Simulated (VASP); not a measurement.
# TiSn (P-6m2) in VASP: a series of runs

The runs below take TiSn through single point, with PBE.

All numbers are computed with VASP 6.6.1; they aren't measurements. Logs are shortened: lines on timing, memory, paths and dates and some standing lists are left out, and cuts for length are marked.

**1. Starting point**

It takes space group P-6m2 (No. 187, hexagonal). The conventional cell has a = 3.169 Å, b = 3.169 Å, c = 4.614 Å, α = 90.00°, β = 90.00°, γ = 120.00°. Around Ti (site symmetry -6m2) lie 6 Sn at 2.94 Å and 6 Ti at 3.17 Å. Around Sn (site symmetry -6m2) lie 6 Ti at 2.94 Å and 6 Sn at 3.17 Å.

The cell was built by a generator and needn't be a form met in nature.

**2. Single point, PBE**

INCAR reads:

```
SYSTEM = TiSn
  PREC = Normal
  ENCUT = 520
  EDIFF = 1E-5
  ISMEAR = 0
  SIGMA = 0.15
  LREAL = Auto
  LASPH = .TRUE.
  NELM = 80
  ALGO = Fast
  ISIF = 2
  LWAVE = .FALSE.
  LCHARG = .FALSE.
  GGA = PE
```

KPOINTS reads:

```
regular mesh
0
G
  4 4 5
  0 0 0
```

POSCAR reads:

```
TiSn
1.0
    6.3376420000      0.0000000000      0.0000000000
   -3.1688200000      5.4885580000      0.0000000000
    0.0000000000      0.0000000000      4.6140000000
Ti Sn
4 4
Direct
    0.0000000000      0.0000000000      0.0000000000
    0.0000000000      0.5000000000      0.0000000000
    0.5000000000      0.0000000000      0.0000000000
    0.5000000000      0.5000000000      0.0000000000
    0.3333335000      0.1666665000      0.5000000000
    0.3333335000      0.6666665000      0.5000000000
    0.8333335000      0.1666665000      0.5000000000
    0.8333335000      0.6666665000      0.5000000000
```

Potentials or basis: VASP PAW PBE potentials, release 64 (Ti_sv, Sn_d).

Run with:

```console
> cat potpaw_PBE.64/Ti_sv/POTCAR potpaw_PBE.64/Sn_d/POTCAR > POTCAR
> mpirun -np 1 vasp_std > vasp.out
```

OUTCAR:

```text
SYSTEM = TiSn
   PREC = Normal
   ENCUT = 520
   EDIFF = 1E-5
   ISMEAR = 0
   LREAL = Auto
   LASPH = .TRUE.
   NELM = 80
   ISIF = 2
   GGA = PE

 ion  position               nearest neighbor table
   1  0.000  0.000  0.000-   7 2.94   7 2.94   8 2.94   8 2.94   5 2.94   5 2.94
   2  0.000  0.500  0.000-   8 2.94   8 2.94   7 2.94   7 2.94   6 2.94   6 2.94
   3  0.500  0.000  0.000-   5 2.94   5 2.94   6 2.94   6 2.94   7 2.94   7 2.94
   4  0.500  0.500  0.000-   6 2.94   6 2.94   5 2.94   5 2.94   8 2.94   8 2.94
   5  0.333  0.167  0.500-   3 2.94   3 2.94   4 2.94   4 2.94   1 2.94   1 2.94   6 3.17   6 3.17
                             8 3.17   8 3.17   7 3.17   7 3.17
   6  0.333  0.667  0.500-   4 2.94   4 2.94   3 2.94   3 2.94   2 2.94   2 2.94   5 3.17   5 3.17
                             7 3.17   7 3.17   8 3.17   8 3.17
   7  0.833  0.167  0.500-   1 2.94   1 2.94   2 2.94   2 2.94   3 2.94   3 2.94   8 3.17   8 3.17
                             6 3.17   6 3.17   5 3.17   5 3.17
   8  0.833  0.667  0.500-   2 2.94   2 2.94   1 2.94   1 2.94   4 2.94   4 2.94   7 3.17   7 3.17
                             5 3.17   5 3.17   6 3.17   6 3.17
[... 7 lines left out ...]
 A1 = (   6.3376420000,   0.0000000000,   0.0000000000)
 A2 = (  -3.1688200000,   5.4885580000,   0.0000000000)
 A3 = (   0.0000000000,   0.0000000000,   4.6140000000)

Analysis of symmetry for initial positions (statically):
=====================================================================
 Subroutine PRICEL returns following result:

  LATTYP: Found a hexagonal cell.
 ALAT       =     3.1688210000
 C/A-ratio  =     1.4560620496

  Lattice vectors:

 A1 = (   3.1688210000,   0.0000000000,   0.0000000000)
 A2 = (  -1.5844100000,   2.7442790000,   0.0000000000)
 A3 = (   0.0000000000,   0.0000000000,   4.6140000000)

   4 primitive cells build up your supercell.

 Routine SETGRP: Setting up the symmetry group for a
 hexagonal supercell.

 Subroutine GETGRP returns: Found 12 space group operations
 (whereof 12 operations were pure point group operations)
 out of a pool of 24 trial point group operations.

The static configuration has the point symmetry D_3h.

Analysis of symmetry for dynamics (positions and initial velocities):
=====================================================================
 Subroutine PRICEL returns following result:

  LATTYP: Found a hexagonal cell.
 ALAT       =     3.1688210000
 C/A-ratio  =     1.4560620496

  Lattice vectors:

 A1 = (   3.1688210000,   0.0000000000,   0.0000000000)
 A2 = (  -1.5844100000,   2.7442790000,   0.0000000000)
 A3 = (   0.0000000000,   0.0000000000,   4.6140000000)

[... 104 lines left out ...]
   POTIM  = 0.5000    time-step for ionic-motion
   TEBEG  =    0.0;   TEEND  =   0.0 temperature during run
   PSTRESS=    0.0 pullay stress
   NELECT =     104.0000    total number of electrons
   NUPDOWN=      -1.0000    fix difference up-down
   EMIN   =  10.00;   EMAX   =-10.00  energy-range for DOS
   EFERMI =   0.00;   METHOD = LEGACY
   ISMEAR =     0;   SIGMA  =   0.15  broadening in eV -4-tet -1-fermi 0-gaus
   EFERMI_NEDOS =   21; number of points for ismear=-14 and -15
   IALGO  =     68    algorithm
   IMIX   =      4    mixing-type and parameters
     AMIX     =   0.40;   BMIX     =  1.00
     AMIX_MAG =   1.60;   BMIX_MAG =  1.00
  volume/ion in A,a.u.               =      20.06       135.38
  Fermi-wavevector in a.u.,A,eV,Ry     =   1.416657  2.677094 27.305770  2.006918
  Thomas-Fermi vector in A             =   2.537969
   LORBIT       =      0    0 simple, 1 ext, 2 COOP (PROOUT), +10 PAW based schemes
   GGA     = PE    functional components
   LHFCALC =     F    Hartree Fock is set to
   AEXX    =    0.0000 exact exchange contribution
   IVDW    =     0    specifies the selected vdW correction
   LEPSILON=     F    determine dielectric tensor
   LRPA    =     F    only Hartree local field effects (RPA)
 non-spin polarized calculation
 RMM-DIIS sequential band-by-band and
 Gauss-broadening in eV      SIGMA  =   0.15
  energy-cutoff  :      520.00
  volume of cell :      160.50
 maximum number of plane-waves:      4367
   NGX = 23   NGY = 23   NGZ = 17

 number of electron     104.0000065 magnetization

 Free energy of the ion-electron system (eV)
  ---------------------------------------------------
  ext. energy  EPLUGINS =         0.00000000
  ---------------------------------------------------
  free energy    TOTEN  =       -48.46488044 eV

  energy without entropy =      -48.38522811  energy(sigma->0) =      -48.42505428

 E-fermi :   9.4310     XC(G=0): -11.3537

 val. band max:        9.3953250807   @ k =   0.2500   0.0000   0.4000
 cond. band min:       9.4798337042   @ k =   0.5000   0.0000   0.2000
 fundamental gap:      0.0845086236
 Fermi energy:         9.4310058276

 k-point     1 :       0.0000    0.0000    0.0000
  band No.  band energies     occupation
      1     -47.5726      2.00000
      2     -47.5447      2.00000
      3     -47.5447      2.00000
      4     -47.5447      2.00000
      5     -23.9459      2.00000
      6     -23.9138      2.00000
[... 769 lines left out ...]
     61      10.9169      0.00000
     62      11.6033      0.00000

------------------------ aborting loop because EDIFF is reached ----------------------------------------

  FORCE on cell =-STRESS in cart. coord.  units (eV):
  Direction    XX          YY          ZZ          XY          YZ          ZX
  --------------------------------------------------------------------------------------
  -------------------------------------------------------------------------------------
  Total        0.0980243      0.0980243      0.0897468      0.0000000      0.0000000      0.0000000
  in kB        0.9785453      0.9785449      0.8959134      0.0000002      0.0000000      0.0000000
  external PRESSURE =       0.9510012 kB  Pullay stress =       0.0000000 kB

 VOLUME and BASIS-vectors are now :
 -----------------------------------------------------------------------------
  energy-cutoff  :      520.00
  volume of cell :      160.50
      direct lattice vectors                 reciprocal lattice vectors
     6.337642000  0.000000000  0.000000000     0.157787392  0.091098580  0.000000000
    -3.168820000  5.488558000  0.000000000     0.000000000  0.182197218  0.000000000
     0.000000000  0.000000000  4.614000000     0.000000000  0.000000000  0.216731686

 POSITION                                       TOTAL-FORCE (eV/Angst)
 -----------------------------------------------------------------------------------
      0.00000      0.00000      0.00000         0.000000     -0.000000     -0.000000
     -1.58441      2.74428      0.00000         0.000000     -0.000000     -0.000000
      3.16882      0.00000      0.00000         0.000000     -0.000000     -0.000000
      1.58441      2.74428      0.00000         0.000000     -0.000000     -0.000000
      1.58441      0.91476      2.30700         0.000000      0.000000      0.000000
      0.00000      3.65904      2.30700        -0.000000      0.000000     -0.000000
      4.75323      0.91476      2.30700        -0.000000     -0.000000      0.000000
      3.16882      3.65904      2.30700        -0.000000      0.000000     -0.000000
 -----------------------------------------------------------------------------------
    total drift:                               -0.002784      0.001616     -0.000000

  FREE ENERGIE OF THE ION-ELECTRON SYSTEM (eV)
  ---------------------------------------------------
  free  energy   TOTEN  =       -48.4648804394 eV

  energy  without entropy=      -48.3852281124  energy(sigma->0) =      -48.42505428
```

It took 6.3 min on 1 thread of Intel Xeon Platinum 8259CL at 2.50GHz (Skylake/Cascade Lake), shared host; peak memory 0.23 GiB.

What came out:

- Free energy: -48.4649 eV
- Pressure: 0.1 GPa
- Band gap on the k mesh: none (metal or under the smearing width)

Levels at points of the mesh, in eV from the Fermi level:
| k point | band 48 | band 49 | band 50 | band 51 | band 52 | band 53 | band 54 | band 55 | band 56 | band 57 |
| --- | --- | --- | --- | --- | --- | --- | --- | --- | --- | --- |
| (0.00, 0.00, 0.00) | -1.97 | -0.87 | -0.87 | -0.87 | 0.71 | 0.71 | 1.30 | 1.30 | 1.30 | 1.67 |
| (0.50, 0.00, 0.00) | -1.37 | -1.14 | -1.14 | -0.53 | -0.53 | 0.53 | 0.53 | 1.14 | 1.14 | 1.48 |

**3. Single point, PBE**

This run uses another cell than the first one: it holds 12 atoms, not 8.

INCAR is that of step 2.

KPOINTS reads:

```
regular mesh
0
G
  5 5 3
  0 0 0
```

POSCAR reads:

```
TiSn
1.0
    5.7259880000      0.0000000000      0.0000000000
   -2.8629940000      4.9588510000      0.0000000000
    0.0000000000      0.0000000000      9.6096000000
Ti Sn
6 6
Direct
    0.0000000000      0.5000000000      0.0000000000
    0.0000000000      0.5000000000      0.5000000000
    0.5000000000      0.0000000000      0.0000000000
    0.5000000000      0.0000000000      0.5000000000
    0.5000000000      0.5000000000      0.0000000000
    0.5000000000      0.5000000000      0.5000000000
    0.6666670000      0.3333330000      0.2500000000
    0.6666670000      0.3333330000      0.7500000000
    0.3333330000      0.6666670000      0.2500000000
    0.3333330000      0.6666670000      0.7500000000
    0.0000000000      0.0000000000      0.0000000000
    0.0000000000      0.0000000000      0.5000000000
```

Potentials or basis: VASP PAW PBE potentials, release 64 (Ti_sv, Sn_d).

Run with:

```console
> cat potpaw_PBE.64/Ti_sv/POTCAR potpaw_PBE.64/Sn_d/POTCAR > POTCAR
> mpirun -np 1 vasp_std > vasp.out
```

OUTCAR:

```text
SYSTEM = TiSn
   PREC = Normal
   ENCUT = 520
   EDIFF = 1E-5
   ISMEAR = 0
   LREAL = Auto
   LASPH = .TRUE.
   NELM = 80
   ISIF = 2
   GGA = PE

 ion  position               nearest neighbor table
   1  0.000  0.500  0.000-   3 2.86  11 2.86  11 2.86   3 2.86   5 2.86   5 2.86   7 2.92   8 2.92
                             9 2.92  10 2.92
   2  0.000  0.500  0.500-   4 2.86  12 2.86  12 2.86   4 2.86   6 2.86   6 2.86   7 2.92   8 2.92
                             9 2.92  10 2.92
   3  0.500  0.000  0.000-   1 2.86   5 2.86   5 2.86   1 2.86  11 2.86  11 2.86   7 2.92   8 2.92
                             9 2.92  10 2.92
   4  0.500  0.000  0.500-   2 2.86   6 2.86   6 2.86   2 2.86  12 2.86  12 2.86   7 2.92   8 2.92
                             9 2.92  10 2.92
   5  0.500  0.500  0.000-   3 2.86  11 2.86   3 2.86  11 2.86   1 2.86   1 2.86   7 2.92   8 2.92
                             9 2.92  10 2.92
   6  0.500  0.500  0.500-   4 2.86  12 2.86   4 2.86  12 2.86   2 2.86   2 2.86   7 2.92   8 2.92
                             9 2.92  10 2.92
   7  0.667  0.333  0.250-   3 2.92   4 2.92   1 2.92   2 2.92   5 2.92   6 2.92   9 3.31   9 3.31
                             9 3.31
   8  0.667  0.333  0.750-   3 2.92   4 2.92   1 2.92   2 2.92   5 2.92   6 2.92  10 3.31  10 3.31
                            10 3.31
   9  0.333  0.667  0.250-   3 2.92   4 2.92   1 2.92   2 2.92   5 2.92   6 2.92   7 3.31   7 3.31
                             7 3.31
  10  0.333  0.667  0.750-   3 2.92   4 2.92   1 2.92   2 2.92   5 2.92   6 2.92   8 3.31   8 3.31
                             8 3.31
  11  0.000  0.000  0.000-   1 2.86   5 2.86   1 2.86   5 2.86   3 2.86   3 2.86
  12  0.000  0.000  0.500-   2 2.86   6 2.86   2 2.86   6 2.86   4 2.86   4 2.86

  LATTYP: Found a hexagonal cell.
 ALAT       =     5.7259880000
 C/A-ratio  =     1.6782431259

  Lattice vectors:

 A1 = (   5.7259880000,   0.0000000000,   0.0000000000)
 A2 = (  -2.8629940000,   4.9588510000,   0.0000000000)
 A3 = (   0.0000000000,   0.0000000000,   9.6096000000)

Analysis of symmetry for initial positions (statically):
=====================================================================
 Subroutine PRICEL returns following result:
[... 175 lines left out ...]
   NGX = 21   NGY = 21   NGZ = 35

 number of electron     156.0000091 magnetization

 Free energy of the ion-electron system (eV)
  ---------------------------------------------------
  ext. energy  EPLUGINS =         0.00000000
  ---------------------------------------------------
  free energy    TOTEN  =       -73.07749663 eV

  energy without entropy =      -72.94391972  energy(sigma->0) =      -73.01070818

 E-fermi :   7.5289     XC(G=0): -10.5450

 val. band max:        7.4984160095   @ k =   0.2000   0.0000   0.0000
 cond. band min:       7.5825424185   @ k =   0.2000   0.2000   0.0000
 fundamental gap:      0.0841264090
 Fermi energy:         7.5288601732

 k-point     1 :       0.0000    0.0000    0.0000
  band No.  band energies     occupation
      1     -49.1878      2.00000
      2     -49.1877      2.00000
      3     -49.1148      2.00000
      4     -49.1148      2.00000
      5     -49.1148      2.00000
      6     -49.1148      2.00000
[... 919 lines left out ...]
     89       9.3582      0.00000
     90       9.5471      0.00000
 [bands above 90 left out]

------------------------ aborting loop because EDIFF is reached ----------------------------------------

  FORCE on cell =-STRESS in cart. coord.  units (eV):
  Direction    XX          YY          ZZ          XY          YZ          ZX
  --------------------------------------------------------------------------------------
  -------------------------------------------------------------------------------------
  Total       -0.6871294     -0.6871294      0.4125409      0.0000000     -0.0000000     -0.0000000
  in kB       -4.0347098     -4.0347096      2.4223717      0.0000000     -0.0000000     -0.0000000
  external PRESSURE =      -1.8823492 kB  Pullay stress =       0.0000000 kB

 VOLUME and BASIS-vectors are now :
 -----------------------------------------------------------------------------
  energy-cutoff  :      520.00
  volume of cell :      272.86
      direct lattice vectors                 reciprocal lattice vectors
     5.725988000  0.000000000  0.000000000     0.174642350  0.100829809  0.000000000
    -2.862994000  4.958851000  0.000000000     0.000000000  0.201659618  0.000000000
     0.000000000  0.000000000  9.609600000     0.000000000  0.000000000  0.104062604

 POSITION                                       TOTAL-FORCE (eV/Angst)
 -----------------------------------------------------------------------------------
     -1.43150      2.47943      0.00000        -0.000000     -0.000000      0.000000
     -1.43150      2.47943      4.80480        -0.000000     -0.000000      0.000000
      2.86299      0.00000      0.00000        -0.000000     -0.000000      0.000000
      2.86299      0.00000      4.80480        -0.000000     -0.000000      0.000000
      1.43150      2.47943      0.00000        -0.000000     -0.000000      0.000000
      1.43150      2.47943      4.80480        -0.000000     -0.000000      0.000000
      2.86300      1.65295      2.40240         0.000000     -0.000000     -0.000000
      2.86300      1.65295      7.20720         0.000000     -0.000000     -0.000000
     -0.00000      3.30590      2.40240        -0.000000      0.000000      0.000000
     -0.00000      3.30590      7.20720         0.000000      0.000000      0.000000
      0.00000      0.00000      0.00000        -0.000000     -0.000000      0.000000
      0.00000      0.00000      4.80480        -0.000000     -0.000000      0.000000
 -----------------------------------------------------------------------------------
    total drift:                                0.000000      0.000000      0.000000

  FREE ENERGIE OF THE ION-ELECTRON SYSTEM (eV)
  ---------------------------------------------------
  free  energy   TOTEN  =       -73.0774966311 eV

  energy  without entropy=      -72.9439197245  energy(sigma->0) =      -73.01070818
```

OSZICAR:

```text
N       E                     dE             d eps       ncg     rms          rms(c)
DAV:   1     0.222068539182E+04    0.22207E+04   -0.74743E+04  1889   0.246E+03
DAV:   2     0.345311860247E+03   -0.18754E+04   -0.18477E+04  1860   0.751E+02
DAV:   3    -0.158820822799E+02   -0.36119E+03   -0.34797E+03  2030   0.269E+02
[... 42 lines left out ...]
RMM:  46    -0.730774755152E+02   -0.83758E-05   -0.14429E-04  2748   0.539E-02    0.293E-03
RMM:  47    -0.730774815953E+02   -0.60802E-05   -0.11393E-04  2436   0.516E-02    0.307E-03
RMM:  48    -0.730774866851E+02   -0.50898E-05   -0.11294E-04  2494   0.517E-02    0.335E-03
RMM:  49    -0.730774917987E+02   -0.51135E-05   -0.10957E-04  2633   0.509E-02    0.370E-03
RMM:  50    -0.730774966311E+02   -0.48324E-05   -0.99974E-05  2543   0.497E-02
   1 F= -.73077497E+02 E0= -.73010708E+02  d E =-.133577E+00
```

Wall time 13 min (1 thread of Intel Xeon Platinum 8259CL at 2.50GHz (Skylake/Cascade Lake), shared host); peak memory 0.33 GiB.

What came out:

```
Free energy            : -73.0775 eV
Pressure               : -0.2 GPa
Band gap on the k mesh : none (metal or under the smearing width)
```

Stress tensor (GPa, compression positive):
```
-0.40  0.00  0.00
 0.00 -0.40  0.00
 0.00  0.00  0.24
```

**4. Single point, PBE**

This run uses another cell than the first one, of 19.85 Å³/atom, 0.989 times its volume.

INCAR is that of step 3.

KPOINTS reads:

```
regular mesh
0
G
  4 4 6
  0 0 0
```

POSCAR reads:

```
TiSn
1.0
    4.0155000000     -4.8131000000      0.0000000000
    4.0155000000      4.8131000000      0.0000000000
    0.0000000000      0.0000000000      4.1080800000
Ti Sn
4 4
Direct
    0.2500000000      0.2500000000      0.0000000000
    0.2500000000      0.7500000000      0.0000000000
    0.7500000000      0.2500000000      0.0000000000
    0.7500000000      0.7500000000      0.0000000000
    0.0000000000      0.0000000000      0.5000000000
    0.0000000000      0.5000000000      0.5000000000
    0.5000000000      0.0000000000      0.5000000000
    0.5000000000      0.5000000000      0.5000000000
```

Run with:

```console
> cat potpaw_PBE.64/Ti_sv/POTCAR potpaw_PBE.64/Sn_d/POTCAR > POTCAR
> mpirun -np 1 vasp_std > vasp.out
```

It took 10 min on 1 thread of Intel Xeon Platinum 8259CL at 2.50GHz (Skylake/Cascade Lake), shared host; peak memory 0.29 GiB.

It converged, with:

```
Free energy            : -48.4417 eV
Pressure               : 0.0 GPa
Band gap on the k mesh : none (metal or under the smearing width)
```

Stress tensor (GPa, compression positive):
```
 0.13  0.00  0.00
 0.00  0.22  0.00
 0.00  0.00 -0.33
```

Levels at points of the mesh, in eV from the Fermi level:
```
           k point  band 48  band 49  band 50  band 51  band 52  band 53  band 54  band 55  band 56  band 57
(0.00, 0.00, 0.00)    -1.29    -0.80    -0.80    -0.71    -0.65    -0.24     0.17     1.09     1.09     1.20
(0.50, 0.00, 0.00)    -1.25    -1.02    -1.02    -0.89    -0.89     0.39     0.39     0.53     0.53     1.37
(0.50, 0.50, 0.00)    -1.14    -1.13    -1.13    -0.51    -0.51     0.07     0.07     0.59     0.59     0.64
(0.00, 0.00, 0.50)    -2.64    -1.35    -1.35    -0.60     0.13     0.42     1.04     1.10     1.12     1.21
(0.50, 0.00, 0.50)    -1.37    -0.48    -0.48    -0.14    -0.14     0.20     0.20     0.78     0.78     0.96
(0.50, 0.50, 0.50)    -1.37    -0.45    -0.45    -0.12    -0.12     0.52     0.52     0.58     0.58     0.90
```

**5. The runs side by side**

```tsv
cell	k mesh	gap on the mesh (eV)	pressure (GPa)
P-6m2, 20.06 Å³/atom	4 × 4 × 5	none	0.1
P6/mmm, 22.74 Å³/atom	5 × 5 × 3	none	-0.2
Cmmm, 19.85 Å³/atom	4 × 4 × 6	none	0.0
```

Alike in all rows: task single point; level PBE; potentials or basis VASP PAW PBE potentials, release 64 (Ti_sv, Sn_d); no spin polarisation; cutoff (eV) 520; smearing gaussian 0.15 eV.

Every run on the cell as given and a fine mesh finds a metal.

Absolute energies hang on the potentials; compare differences alone.

The «fundamental gap» in VASP's log is the distance between the sampled levels on either side of the Fermi energy, which even a metal has on a finite mesh.

A closer look at the VASP input:

There is a warning in the output of some of the VASP runs behind these results:

```
You have a (more or less) 'small supercell' and for smaller cells
it is recommended to use the reciprocal-space projection scheme!
The real-space optimization is not efficient for small cells and it
is also less accurate ...
Therefore, set LREAL=.FALSE. in the INCAR file.
```

LREAL evaluates the projectors on a real-space grid. That approximation is meant to save time in large cells, and LREAL = .FALSE. avoids its error.

The runs in the next table were repeated with the change shown and all else as before. The warning no longer appears. No other runs are compared here.

| run | change | quantity | first run | second run |
| --- | --- | --- | --- | --- |
| TiSn, PBE, 4×4×6 mesh | LREAL Auto → .FALSE. | energy per atom, σ → 0 (eV) | -6.0498 | -6.0488 |
| TiSn, PBE, 4×4×5 mesh | LREAL Auto → .FALSE. | pressure (GPa) | 0.10 | 0.02 |

The changes in the table are small in absolute terms, which could only be known by checking.

All runs used VASP 6.6.1, the later ones in a build with local bug fixes. The second runs took 222 s to 5.3 min each on one core of an Intel Xeon, on a shared host.
